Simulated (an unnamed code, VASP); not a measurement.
Si3Ge: VASP beside the unnamed code

INCAR

```
SYSTEM = Si3Ge
PREC = Accurate
ENCUT = 500
EDIFF = 1E-7
ISMEAR = 0
SIGMA = 0.1
LREAL = .False.
LASPH = .True.
NELM = 120
ALGO = Normal
ISIF = 3
LWAVE = .False.
LCHARG = .False.
GGA = PE
IBRION = 2
NSW = 100
EDIFFG = -0.01
GGA_COMPAT = .False.
NELMIN = 4
```

KPOINTS

```
Automatic mesh
0
Gamma
  18 18 4
  0 0 0
```

POSCAR

```
Si3Ge
1.0
    2.6507902280      0.0000000000      0.0000000000
   -1.3253951140      2.2956516775      0.0000000000
    0.0000000000      0.0000000000     10.9146045709
Si Ge
3 1
Direct
    0.3333333333      0.6666666667      0.7621884393
    0.3333333333      0.6666666667      0.2378115607
    0.6666666667      0.3333333333      0.0000000000
    0.6666666667      0.3333333333      0.5000000000
```

Input for the unnamed code:

```yaml
crystal:
  lattice:
    - [2.650790228, 0.0, 0.0]
    - [-1.325395114, 2.2956516775, 0.0]
    - [0.0, 0.0, 10.9146045709]
  atoms:
    - { symbol: Si, position: [0.3333333333, 0.6666666667, 0.7621884393] }
    - { symbol: Si, position: [0.3333333333, 0.6666666667, 0.2378115607] }
    - { symbol: Si, position: [0.6666666667, 0.3333333333, 0.0] }
    - { symbol: Ge, position: [0.6666666667, 0.3333333333, 0.5] }
basis:
  ecutwfc: 420
kpoints:
  mp_grid: { grid: [18, 18, 4] }
hamiltonian:
  xc: pbe
scf:
  occupations: { method: gaussian, width: 0.1 }
output:
  forces: true
  stress: true
  eigenvalues: true
relax:
  adjacent_minimum: "off"
  f_tol: 0.01
  max_steps: 80
  cell: { stress_tol: 0.05 }
```

Alike in both runs: task relaxation of cell and atoms; functional PBE; k mesh 18 × 18 × 4; occupations gaussian, width 0.1 eV; no spin polarisation.

|  | VASP | unnamed code |
| --- | --- | --- |
| version | VASP 6.6.1 | unnamed code |
| potentials or method | VASP PAW PBE potentials, release 64 (Si, Ge_d), cutoff 500 eV | scalar-relativistic, plane waves, PAW |
| valence electrons in the cell | 26 | 26 |

```tsv
	VASP	unnamed code	unnamed code less VASP
gap on the k mesh at the Fermi level, each at its own relaxed structure (eV)	none	none	-
relaxed volume (Å³/atom)	15.82	15.82	-0.007
relaxed length of the cell vector where the two differ most in proportion (Å)	9.317	9.313	-0.0042
```

A gap of «none» marks a metal or a gap that the smearing closes.

Noted on VASP's run: too few bands were computed for a metal, which may touch its energy and stress.

Run times:

|  | VASP | unnamed code |
| --- | --- | --- |
| wall time | not given | 225 s |
| run on | 1 core | 1 thread |
| processor | Intel Xeon Platinum 8375C (Ice Lake) | Intel Xeon at 2.7 GHz |
| launch command | `mpirun -np 1 vasp_std > vasp.out` | `dft run input.yaml --threads 1 --pin off --max-ram 2560MiB --backend cpu --events-out ev --progress --plain --runs-dir out` |

Each time is that of a single run on a host shared with other jobs, which can slow it. The unnamed code's time covers its whole relaxation, of 14 steps. The unnamed code was a development build.

A closer look at the VASP input:

There is a warning in the output of the VASP run above:

```
Your highest band is occupied at some k-points! Unless you are
performing a calculation for an insulator or semiconductor, without
unoccupied bands, you have included TOO FEW BANDS!! Please increase
the parameter NBANDS in file INCAR to ensure that the highest band
is unoccupied at all k-points. It is always recommended to include
a few unoccupied bands to accelerate the convergence of
molecular-dynamics runs (even for insulators or semiconductors),
since the presence of unoccupied bands improves wavefunction
prediction and helps to suppress 'band-crossings'.
```

With 17 bands the highest one wasn't always empty. A run without an empty band can't tell whether further states should be occupied, and if they should, its results are off.

The run was repeated with this line in the INCAR, and nothing else changed:

```
NBANDS = 24
```

The warning no longer appears.

|  | first run | second run |
| --- | --- | --- |
| relaxed volume per atom (Å³) | 15.82 | 15.81 |
| relaxed length of the third cell vector (Å) | 9.317 | 9.318 |

Here the values hardly move, which could only be known by checking.

Both runs used VASP 6.6.1, the later one in a build with local bug fixes.
